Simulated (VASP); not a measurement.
Be2Al5:

```
Be Al
1.0
     6.41056    0.00000    0.00000
     0.00000    6.41056    0.00000
     0.00000    0.00000    2.68806
Be Al
2 5
Direct
  0.50000 0.00000 0.00000
  0.00000 0.50000 0.00000
  0.79066 0.79066 0.50000
  0.20934 0.20934 0.50000
  0.20934 0.79066 0.50000
  0.79066 0.20934 0.50000
  0.50000 0.50000 0.50000
```

The cell was built by a generator and needn't be a form met in nature.

* Program: VASP 6.6.1
* Task: relaxation of cell and atoms
* Functional: AM05
* Potentials or basis: VASP PAW PBE potentials, release 64 (Be, Al)
* Cutoff: 600 eV
* k mesh: 3 × 3 × 7
* Occupations: fermi-dirac, width 0.05 eV
* Spin: no spin polarisation

At the start: pressure -1.3 GPa; volume 15.78 Å³/atom.

Problem. Where does the relaxation end?

Solution. Over 7 steps the energy falls by 3.4 meV/atom and the volume is 15.46 Å³/atom (-2.0 %); space group P4/mmm (No. 123, to 0.05 Å).

Step by step:
```
step  energy change (eV)  largest force (eV/Å)  pressure (GPa)  volume (Å³)
   1              0.0000                0.0512           -1.35       110.47
   2             -0.0130                0.0489            0.01       108.35
   3             -0.0135                0.0468            0.37       107.84
   4             -0.0213                0.0225            0.63       107.39
   5             -0.0218                0.0141            0.71       107.28
   6             -0.0240                0.0029           -0.12       108.40
   7             -0.0241                0.0047            0.01       108.22
```

Final structure:
```
CELL_PARAMETERS angstrom
6.31628 0.00000 0.00000
0.00000 6.31628 0.00000
0.00000 0.00000 2.71259
ATOMIC_POSITIONS crystal
Be 0.50000 0.00000 0.00000
Be 0.00000 0.50000 0.00000
Al 0.79160 0.79160 0.50000
Al 0.20840 0.20840 0.50000
Al 0.20840 0.79160 0.50000
Al 0.79160 0.20840 0.50000
Al 0.50000 0.50000 0.50000
```

Caveat: the PAW data sets were made with another functional, which shifts forces and pressure a little.

Time and hardware: the AM05 cell relaxation behind this (7 atoms in its input) took 53 s of wall time on one MPI rank of Intel Xeon 6975P-C (Granite Rapids). Command: `mpirun -np 1 vasp_std > vasp.out`. The host was shared with other jobs.

Follow-up:

There is a warning in the output of the VASP run above:

```
Your highest band is occupied at some k-points! Unless you are
performing a calculation for an insulator or semiconductor, without
unoccupied bands, you have included TOO FEW BANDS!! Please increase
the parameter NBANDS in file INCAR to ensure that the highest band
is unoccupied at all k-points. It is always recommended to include
a few unoccupied bands to accelerate the convergence of
molecular-dynamics runs (even for insulators or semiconductors),
since the presence of unoccupied bands improves wavefunction
prediction and helps to suppress 'band-crossings'.
```

With 13 bands the highest one wasn't always empty. A run without an empty band can't tell whether further states should be occupied, and if they should, its results are off.

So the calculation was run again with this line in the INCAR, all else as before:

```
NBANDS = 19
```

The warning no longer appears.

|  | first run | second run |
| --- | --- | --- |
| relaxed volume per atom (Å³) | 15.46 | 15.46 |
| relaxed length of the first cell vector (Å) | 6.316 | 6.316 |
| relaxed length of the third cell vector (Å) | 2.713 | 2.713 |

Here the values hardly move, which could only be known by checking.

Both runs used VASP 6.6.1, the later one in a build with local bug fixes. The second took 92 s on one core of an Intel Xeon 6975P-C, on a shared host.
